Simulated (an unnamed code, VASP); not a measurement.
# Cross-check of SiO2 between VASP and the unnamed code, part 2 of 2

Wanted: the spread between two codes on one cell, functional and k mesh. The cell is taken from a series of runs on this material, whose earlier steps may have relaxed, scaled, displaced or heated it; both programs get it as it stands.

VASP 6.6.1 and the unnamed code.

So far: The structure; VASP: G0W0 gap, LDA.

### 3. The unnamed code: G0W0 gap, LDA

Level of this step: the unnamed code beside VASP: G0W0 on Kohn-Sham DFT, plane waves, LDA (unnamed code).

The unnamed code runs on its PAW soft_1 files.

The same cell, functional (in two slightly different forms) and mesh now go to the unnamed code, which takes its cutoff from its data sets.

File input.yaml:

```yaml
crystal:
  lattice:
    - [-2.38592025, 2.38592025, 3.76272]
    - [2.38592025, -2.38592025, 3.76272]
    - [2.38592025, 2.38592025, -3.76272]
  atoms:
    - { symbol: Si, position: [0.0, 0.0, 0.0] }
    - { symbol: Si, position: [0.75, 0.25, 0.5] }
    - { symbol: O, position: [0.9872424568, 0.625, 0.8622424568] }
    - { symbol: O, position: [0.375, 0.2372424568, 0.3622424568] }
    - { symbol: O, position: [0.7627575432, 0.125, 0.1377575432] }
    - { symbol: O, position: [0.875, 0.0127575432, 0.6377575432] }
kpoints:
  mp_grid: { grid: [4, 4, 4] }
hamiltonian:
  xc: lda
  pseudopotentials: { kind: paw, paw: { folder: soft_1 }, xc_functional: pbe }
scf:
  occupations: { method: fixed }
gw:
  n_empty_bands: 317
  ecut_chi: 140
  qp_bands: [v2, c2]
  qp_kpoints: band_edges
  screening: { model: contour_deformation }
```

Launch:

```
> dft run input.yaml --threads 3 --pin off --max-ram 92160MiB --backend cuda --events-out ev --progress --plain --runs-dir out --devices 1 --max-vram 13GiB
```

Numbers of over 12 decimals in the logs are rounded to 6 here.

What it wrote:

```text
GPUs: using 1 of 1 available (devices: 1).
Engine: dft, x86_64-unknown-linux-gnu
Pseudopotentials: kind: paw
Pseudopotential: Si, paw, valence charge 4, recommended cutoff 420 eV (normal), soft_1/Si.paw
Pseudopotential: O, paw, valence charge 6, recommended cutoff 420 eV (normal), soft_1/O.paw
Functional definition: SPW92
  exchange = slater_x
  correlation = pw_c
device memory: the entry about to start is reckoned to put 0.7 GiB on a device that reports 45.5 GiB free (of which the cap on the GPU budget leaves the run 13.0 GiB)
GPU FFT provider: cuFFT
GPU libraries: cuBLAS 13.8.2, cuFFT 12.4.0, cuSOLVER 12.3.4
Crystal: 6 atoms, lattice volume = 85.679 Å³
Basis set: ecut = 420 eV, 1653 PW (Γ)
Bands: 22, of which v1, the nominal top of the filled ones, is band 16 counted from 1 (15 counted from 0)
Symmetry: 8 space group operations
Space group: I-42d (ITA 122), of the structure as read, at distance tolerance 4.4e-5 Å
k-points: 13 of 64 (time reversal used)
Non-local potential: Si, projectors of the file, l = 0: 2, l = 1: 2, l = 2: 1
Non-local potential: O, projectors of the file, l = 0: 2, l = 1: 2, l = 2: 1
PAW form: soft (Blöchl's): semilocal exchange-correlation on the pseudo side does not see the compensation charge
PAW frozen core: Si, regenerated for the run's functional, and the local potential with it (the file was generated under x = pbe(κ = 0.804, μ = 0.219515), c = pbe(β = 0.066725))
PAW frozen core: O, regenerated for the run's functional, and the local potential with it (the file was generated under x = pbe(κ = 0.804, μ = 0.219515), c = pbe(β = 0.066725))
PAW one-centre angular grid: Si, 110 points (default); XC on 64 Gauss nodes
PAW one-centre angular grid: O, 110 points (default); XC on 64 Gauss nodes
Initial density: superposition of atomic densities (chi_scale 0.1, normalization cell, long waves kept (reshape's long-wave potential 0.00 eV rms))
Initial wavefunctions: pseudopotential atomic-orbital guess
GPU buffer pool allocated for 46656 grid points (all kernels)
GPU transforms: local potential and band sums: pruned to the plane-wave sphere, on 36×36×36
Functional: x = slater, c = lda
SCF iter   1: F=—  HF=-3448.617968 eV  |F-HF|=—  |Δ(HF+E_count)|=         —  Δρ=1.19e-1  dr2=1.08e1  ethr=3.10e-3  ⟨swp⟩=4.9  Hψ=1432  notcnv=0  defer=41
preconditioner: auto → none  [insulator: Δε(μ)=7.387 eV  Ē_g=17.871 eV  n_scr=14 (ndim 8)  ℏωp=22.7 eV  f_vac=0.117  ε∞_Penn≈2.6]
SCF iter   2: F=—  HF=-3445.798152 eV  |F-HF|=—  |Δ(HF+E_count)|=    2.82e0  Δρ=6.30e-2  dr2=1.48e0  ethr=3.10e-3  ⟨swp⟩=3.8  Hψ=828  notcnv=0  defer=38
SCF iter   3: F=—  HF=-3445.377647 eV  |F-HF|=—  |Δ(HF+E_count)|=   4.21e-1  Δρ=1.86e-2  dr2=1.33e-1  ethr=3.10e-3  ⟨swp⟩=2.1  Hψ=581  notcnv=0  defer=37
SCF iter   4: F=—  HF=-3445.365451 eV  |F-HF|=—  |Δ(HF+E_count)|=   1.22e-2  Δρ=1.25e-3  dr2=5.58e-4  ethr=4.16e-4  ⟨swp⟩=2.8  Hψ=462  notcnv=0  defer=52
SCF iter   5: F=—  HF=-3445.365749 eV  |F-HF|=—  |Δ(HF+E_count)|=   2.98e-4  Δρ=2.18e-4  dr2=1.17e-5  ethr=1.74e-6  ⟨swp⟩=2.2  Hψ=460  notcnv=0  defer=52
SCF iter   6: F=—  HF=-3445.365761 eV  |F-HF|=—  |Δ(HF+E_count)|=   1.25e-5  Δρ=2.26e-5  dr2=2.59e-7  ethr=3.65e-8  ⟨swp⟩=2.8  Hψ=498  notcnv=0  defer=40
SCF iter   7: F=-3445.365762 eV  HF=-3445.365762 eV  |F-HF|=3.56e-10  |Δ(HF+E_count)|=   8.35e-8  Δρ=1.80e-6  dr2=1.23e-9  ethr=3.13e-10  ⟨swp⟩=11.8  Hψ=1469  notcnv=0
SCF 1 converged in 7 iterations: F = -3445.365762 eV  dr2 = 1.23e-9
  greatest PAW one-centre occupation: 0.856 electrons in one spin orbital (limit 2), on the O atom at site 2 (counted from 0), in its partial waves of l = 0
device memory: the entry about to start is reckoned to put 0.8 GiB on a device that reports 45.4 GiB free (of which the cap on the GPU budget leaves the run 13.0 GiB)
NSCF: frozen V_eff on 13 k-points, pencils in batches of 32, up to order 88
the band table was solved once the SCF had ended and its energy, with any forces and stress, was formed, with the checks that follow a solve (1519 applications of the Hamiltonian). They found nothing against the state; the energy, forces and stress were not computed again (output.eigenvalues in the input reference)
device memory: the entry about to start is reckoned to put 5.2 GiB on a device that reports 45.5 GiB free (of which the cap on the GPU budget leaves the run 13.0 GiB)
NSCF: frozen V_eff on 13 k-points
G₀W₀ screening: q 1/13
[... further progress lines ...]
device memory: the entry about to start is reckoned to put 0.4 GiB on a device that reports 41.4 GiB free (of which the cap on the GPU budget leaves the run 13.0 GiB)
NSCF: frozen V_eff on 1 k-points
device memory: the entry about to start is reckoned to put 0.4 GiB on a device that reports 41.8 GiB free (of which the cap on the GPU budget leaves the run 13.0 GiB)
NSCF: frozen V_eff on 1 k-points
SCF converged after 7 iterations
Free energy (F): -3445.365762 eV
Harris-Foulkes:  -3445.365762 eV  (|F-HF|=3.56e-10)
Internal energy: -3445.365762 eV  (E = F + TS)
E sigma→0 (E₀):  -3445.365762 eV
Fermi energy:    0.752055 eV
--- Per-component energies (eV) ---
  E_band       = -186.660161
  E_kinetic    = 773.728485
  E_local      = -2241.823998  (includes V_loc(G=0)·N_el)
  E_nonlocal   = 264.656405
  E_hartree    = 832.841555
  E_xc         = -395.213271
  E_vxc        = -460.427772  (∫ρ·V_xc dr)
  E_paw        = -1582.400688  (= ΣΔE_a)
  E_vpaw       = -188.480882  (= ΣTr[D̂ρ^β])
  E_aug_tail   = 0.003429  (compensation charges beyond the density's cutoff)
  E_ewald      = -1097.714027
  E_core_change = 0.556347  (= ΣΔE_core)
  E_smearing   = -0.000000  (= −TS)
  E_closure    = -0.000000  (closes the sum)
  Σ components = -3445.365762   (vs F -3445.365762, Δ=0.00e0)
--- Band table (eV; the first three rows and the last of 13) ---
  k-point 0: bands = [... 12 lower, -0.7391, -0.1757, 0.7521, 0.7521, 6.5543, 9.2849, 11.5929, 11.5929, ... 2 higher]
  k-point 1: bands = [... 12 lower, -0.6757, -0.0123, 0.6115, 0.6306, 7.8289, 10.1603, 10.5658, 11.0478, ... 2 higher]
  k-point 2: bands = [... 12 lower, -0.1243, -0.1243, 0.4433, 0.4433, 9.8877, 9.8877, 10.7554, 10.7554, ... 2 higher]
  k-point 12: bands = [... 12 lower, -0.7797, -0.7797, 0.5849, 0.5849, 9.4838, 9.4838, 10.4999, 10.4999, ... 2 higher]
--- G₀W₀: contour deformation, 6 samples at zero and on the imaginary axis and 2 off it, 64 q-points, 317 empty bands' worth ---
  eigenvalues of the whole cell's RPA ε∞ on this k-mesh (on a slab, of 1 + 4πα/V) = 2.1977, 2.1977, 2.2589; static W/v taken at q = 0 is 0.450906
  bands read: the sum over 333 bands ends inside a degenerate multiplet in 4 slots, whose members it reads at an even weight; the widest, k=2: bands 333 to 334 (counted from 1) at 1/2 each
  gw.qp_kpoints: band_edges: 13 of 13 stored k-points solved, in 1 pass; an edge of the gap read off the rows below is read off those points alone
    ik  band        ε_KS         Σx   Σc(E_QP)       V_xc       Z   E_QP_lin       E_QP  E_QP is
     0    15      0.7521   -26.4277     4.0743   -20.6184  0.8040    -1.0087    -0.9829  root
     0    16      0.7521   -26.4277     4.0743   -20.6184  0.8040    -1.0087    -0.9829  root
     0    17      6.5543    -6.7147    -3.2434   -11.4262  0.8713     8.0334     8.0223  root
     0    18      9.2849    -5.4568    -3.8199   -11.0829  0.8650    11.1110    11.0910  root
     1    15      0.6115   -26.4422     4.0803   -20.6249  0.8036    -1.1516    -1.1255  root
     1    16      0.6306   -26.4087     4.0946   -20.5672  0.8036    -1.1428    -1.1163  root
     1    17      7.8289    -7.4315    -3.2961   -12.3338  0.8639     9.4495     9.4350  root
     1    18     10.1603    -5.9134    -4.0004   -11.8391  0.8590    12.1102    12.0855  root
     2    15      0.4433   -26.5612     4.0851   -20.7373  0.8034    -1.3215    -1.2954  root
     2    16      0.4433   -26.5612     4.0851   -20.7373  0.8034    -1.3215    -1.2954  root
     2    17      9.8877    -7.0661    -3.5672   -12.4333  0.8570    11.7091    11.6878  root
     2    18      9.8877    -7.0661    -3.5672   -12.4333  0.8570    11.7091    11.6878  root
     3    15      0.6153   -26.4441     4.0883   -20.6151  0.8035    -1.1516    -1.1253  root
     3    16      0.6650   -26.2820     4.0723   -20.4624  0.8041    -1.1086    -1.0822  root
     3    17      7.4692    -7.1819    -3.2873   -12.0321  0.8663     9.0455     9.0322  root
     3    18      9.8434    -5.7788    -3.8523   -11.4828  0.8613    11.7171    11.6951  root
     4    15      0.3064   -26.3409     4.0982   -20.4805  0.8028    -1.4833    -1.4558  root
     4    16      0.5681   -26.4201     4.0939   -20.5791  0.8036    -1.2056    -1.1790  root
     4    17      9.1819    -7.6335    -3.5560   -12.9779  0.8574    10.9906    10.9704  root
     4    18     10.1498    -7.6654    -3.8551   -13.4804  0.8542    12.1357    12.1097  root
     5    15      0.3419   -26.4030     4.0959   -20.5550  0.8028    -1.4372    -1.4101  root
     5    16      0.5876   -26.1515     4.0677   -20.3265  0.8041    -1.1966    -1.1696  root
     5    17      8.9693    -8.2188    -3.8034   -13.8976  0.8555    10.8672    10.8447  root
     5    18      9.5776    -6.0700    -3.2891   -10.9844  0.8641    11.2193    11.2029  root
[...]
11    15      0.4161   -26.3068     4.1065   -20.4390  0.8029    -1.3725    -1.3451  root
    11    16      0.4161   -26.3068     4.1065   -20.4390  0.8029    -1.3725    -1.3451  root
    11    17     10.0840    -7.2554    -3.6749   -12.8154  0.8547    11.9929    11.9690  root
    11    18     10.0840    -7.2554    -3.6749   -12.8154  0.8547    11.9929    11.9690  root
    12    15      0.5849   -26.4948     4.0878   -20.6740  0.8035    -1.1741    -1.1480  root
    12    16      0.5849   -26.4948     4.0878   -20.6740  0.8035    -1.1741    -1.1480  root
    12    17      9.4838    -6.9241    -3.4321   -12.0773  0.8594    11.2237    11.2049  root
    12    18      9.4838    -6.9241    -3.4321   -12.0773  0.8594    11.2237    11.2049  root
```

It took 23 s on 1 × NVIDIA H100 80GB HBM3 (shared by up to 6 runs) with 3 threads of AMD EPYC 7R13 (Zen 3), shared host; peak memory 1.4 GiB.

### 4. Differences

Known differences besides the potentials themselves: the two LDA forms differ slightly; fixed occupations in the unnamed code, narrow Gaussian smearing in VASP; the cutoff is 420 eV in the unnamed code and 440 eV in VASP; VASP's log shows a relativistic correction to its local exchange, the unnamed code's none; the unnamed code integrates over frequency by contour deformation, VASP on a grid of NOMEGA points; the unnamed code's G0W0 levels solve the quasiparticle equation, VASP's are linearised. Total energies have different zeros and are not compared.

The two programs side by side:

| quantity | unnamed code | VASP | difference |
| --- | --- | --- | --- |
| G0W0 gap on the mesh (eV) | 9.01 | 8.98 | +0.03 |
| Kohn-Sham gap under it (eV) | 5.80 | 5.80 | 0.00 |

### 5. Results

| Property | Result |
| --- | --- |
| difference in G0W0 gap on the mesh (G0W0 gap, LDA) | 0.027 eV |

The difference in G0W0 gap on the mesh is 0.027 eV (G0W0 gap, LDA). Such differences can come from data sets, numerical settings and the points named under the comparisons, not from the functional's error against experiment.

[Lines on the potential files, build, host, timing and source positions are cut from VASP's logs without a mark.]

[Logs are printed without paths, hosts, clocks, repeated set-up lines and the standing remarks that a program may print on its own settings, such as how far it seeks lower states.]

[Hosts, paths, dates, database ids (printed as entryN), source tags and the programs' standing remarks are cut or masked in the printed files.]
